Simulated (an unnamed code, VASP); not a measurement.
Si2SnB3 in VASP and in the unnamed code

```
Si Sn B
1.0
     5.18970    0.00000    0.00000
    -2.59485    4.49442    0.00000
     0.00000    0.00000    3.10218
Si Sn B
2 1 3
Direct
  0.66667 0.33333 0.00000
  0.33333 0.66667 0.00000
  0.00000 0.00000 0.00000
  0.50000 0.00000 0.50000
  0.00000 0.50000 0.50000
  0.50000 0.50000 0.50000
```

Alike in both runs: task relaxation of cell and atoms; functional PBE; k mesh 6 × 6 × 6; occupations gaussian, width 0.1 eV; no spin polarisation.

|  | VASP | unnamed code |
| --- | --- | --- |
| version | VASP 6.6.1 | unnamed code |
| potentials or method | VASP PAW PBE potentials, release 64 (Si, Sn_d, B) | scalar-relativistic, plane waves, PAW |
| plane-wave cutoff (eV) | 600 | 420 |
| valence electrons in the cell | 31 | 31 |

The unnamed code gave:

- gap on the k mesh at the Fermi level, each at its own relaxed structure (eV): none
- relaxed volume (Å³/atom): 12.47
- relaxed length of the cell vector where the two differ most in proportion (Å): 3.203

Q: What did VASP give for the same quantities?

A: gap on the k mesh at the Fermi level, each at its own relaxed structure (eV): none; relaxed volume (Å³/atom): 12.50; relaxed length of the cell vector where the two differ most in proportion (Å): 3.206.

A gap of «none» marks a metal or a gap that the smearing closes.

Noted on VASP's run: the highest band isn't always empty, so the run may have too few bands.

Cost of the runs:

|  | VASP | unnamed code |
| --- | --- | --- |
| wall time | not given | 7 s |
| run on | 1 core | 1 thread |
| processor | Intel Xeon Platinum 8488C (Sapphire Rapids) | AMD EPYC 9R45 (Zen 5) |
| launch command | `mpirun -np 1 vasp_std > vasp.out` | `dft run input.yaml --threads 1 --pin off --max-ram 2560MiB --backend cpu --events-out ev --progress --plain --runs-dir out` |

Each run was timed once on a host shared with other jobs, which can slow it. The unnamed code's time covers its whole relaxation, of 5 steps. The unnamed code was a development build. These times show the scale of the cost.

A closer look at the VASP input:

The output of the VASP run above holds a warning:

```
Your highest band is occupied at some k-points! Unless you are
performing a calculation for an insulator or semiconductor, without
unoccupied bands, you have included TOO FEW BANDS!! Please increase
the parameter NBANDS in file INCAR to ensure that the highest band
is unoccupied at all k-points. It is always recommended to include
a few unoccupied bands to accelerate the convergence of
molecular-dynamics runs (even for insulators or semiconductors),
since the presence of unoccupied bands improves wavefunction
prediction and helps to suppress 'band-crossings'.
```

With 19 bands the highest one wasn't always empty. A run without an empty band can't tell whether further states should be occupied, and if they should, its results are off.

The run was repeated with this line in the INCAR, all else as before:

```
NBANDS = 27
```

The warning no longer appears.

|  | first run | second run |
| --- | --- | --- |
| relaxed volume per atom (Å³) | 12.50 | 12.50 |
| relaxed length of the third cell vector (Å) | 3.206 | 3.206 |

Here the values hardly move, which could only be known by checking.

Both runs used VASP 6.6.1, the later one in a build with local bug fixes.
